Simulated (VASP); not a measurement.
Set up this calculation in VASP 6.6.1, as the native input.

| Property | Result |
| --- | --- |
| Task | G0W0 quasiparticle levels |
| Functional | PBE |
| Potentials or basis | VASP PAW PBE potentials, release 64 (Pb_d_GW, Te_GW) |
| Cutoff | 500 eV |
| k mesh | 4 × 4 × 4 |
| Occupations | gaussian, width 0.01 eV |
| Spin | no spin polarisation |
| Dipole correction | no |
| GW scheme | G0W0 |
| GW iterations | 1 |
| Cutoff of the response function | 80 |
| Frequency points | 48 |
| Empty bands | 113 |
| Further INCAR settings | ALGO = EVGW0; EDIFF = 1e-08; NBANDS = 124 |

Crystal: TePb.

```
Pb Te
1.0
     0.00000    3.26784    3.26784
     3.26784    0.00000    3.26784
     3.26784    3.26784    0.00000
Pb Te
1 1
Direct
  0.00000 0.00000 0.00000
  0.50000 0.50000 0.50000
```

One way to write it, as run:

POSCAR

```
TePb
1.0
    0.0000000000      3.2678368466      3.2678368466
    3.2678368466      0.0000000000      3.2678368466
    3.2678368466      3.2678368466      0.0000000000
Pb Te
1 1
Direct
    0.0000000000      0.0000000000      0.0000000000
    0.5000000000      0.5000000000      0.5000000000
```

INCAR.step1

```
SYSTEM = TePb
ALGO = Normal
EDIFF = 1E-8
ENCUT = 500
GGA = PE
ISMEAR = 0
LASPH = .TRUE.
LCHARG = .FALSE.
LREAL = .FALSE.
LWAVE = .TRUE.
NELM = 100
PREC = Accurate
SIGMA = 0.01
```

INCAR.step2

```
SYSTEM = TePb
ALGO = Exact
EDIFF = 1E-8
ENCUT = 500
GGA = PE
ISMEAR = 0
ISTART = 1
LASPH = .TRUE.
LCHARG = .FALSE.
LOPTICS = .TRUE.
LREAL = .FALSE.
LWAVE = .TRUE.
NBANDS = 124
NELM = 1
PREC = Accurate
SIGMA = 0.01
```

INCAR.step3

```
SYSTEM = TePb
ALGO = EVGW0
EDIFF = 1E-8
ENCUT = 500
ENCUTGW = 80.0
GGA = PE
ISMEAR = 0
ISTART = 1
LASPH = .TRUE.
LCHARG = .FALSE.
LREAL = .FALSE.
LWAVE = .FALSE.
NBANDS = 124
NBANDSGW = 19
NELMGW = 1
NOMEGA = 48
PREC = Accurate
PRECFOCK = Fast
SIGMA = 0.01
```

KPOINTS

```
k-points
0
G
  4 4 4
  0 0 0
```

Potentials or basis: VASP PAW PBE potentials, release 64 (Pb_d_GW, Te_GW).

Run with:

```bash
$ cat potpaw_PBE.64/Pb_d_GW/POTCAR potpaw_PBE.64/Te_GW/POTCAR > POTCAR
$ cp INCAR.step1 INCAR
$ mpirun -np 1 vasp_std > vasp.out
$ cp INCAR.step2 INCAR
$ mpirun -np 1 vasp_std > vasp.out
$ cp INCAR.step3 INCAR
$ mpirun -np 1 vasp_std > vasp.out
```

It gave:

```yaml
Quasiparticle_gap: 1.72 eV
Least_direct_quasiparticle_gap: 1.72 eV
Band_gap_of_the_starting_levels_on_the_mesh: 0.80 eV
Least_direct_gap_of_the_starting_levels_on_the_mesh: 0.80 eV
```

Caveat: the k points lie up to 0.42 Å⁻¹ apart; screening cutoff and mesh are small and nothing is extrapolated, so the quasiparticle values aren't converged; spin-orbit coupling is left out, which moves the levels of the heavy elements.

Run time: 4.6 min on 1 thread of AMD EPYC 9R45 96-Core Processor (Zen 5), on a shared host, peak memory 0.89 GiB.

Follow-up:

There is a warning in the output of the VASP run above:

```
Automatic setting of frequency mesh for GW failed. Frequency mesh
properly not suitable for determining QP energies. Consider
increasing number of kpoints.
```

The frequency grid, with NOMEGA = 48 and OMEGAMAX left to VASP, is too coarse for a Kohn–Sham gap of 0.80 eV. The warning speaks of k-points, but it appears when OMEGAMAX/NOMEGA is more than about half the Kohn–Sham gap, and a denser frequency grid ends it on the same k mesh.

So the calculation was run again with these lines in the INCAR, and nothing else changed:

```
NOMEGA = 96
OMEGAMAX = 30
```

The warning no longer appears. A third run, with NOMEGA = 192, tests whether that is enough.

|  | first run | second run | third run |
| --- | --- | --- | --- |
| quasiparticle gap (eV) | 1.72 | 1.08 | 1.06 |

The coarse grid made the gap 0.64 eV wider than the second run's. Refining further moves it by only 0.02 eV, so about 1.06 eV is the value to keep from these settings. The k mesh, the bands and the response cutoff are unchanged, so this says nothing about their convergence.

All runs used VASP 6.6.1, the later ones in a build with local bug fixes that don't change this comparison. The second took 200 s on one core of an Intel Xeon 6975P-C, on a shared host.
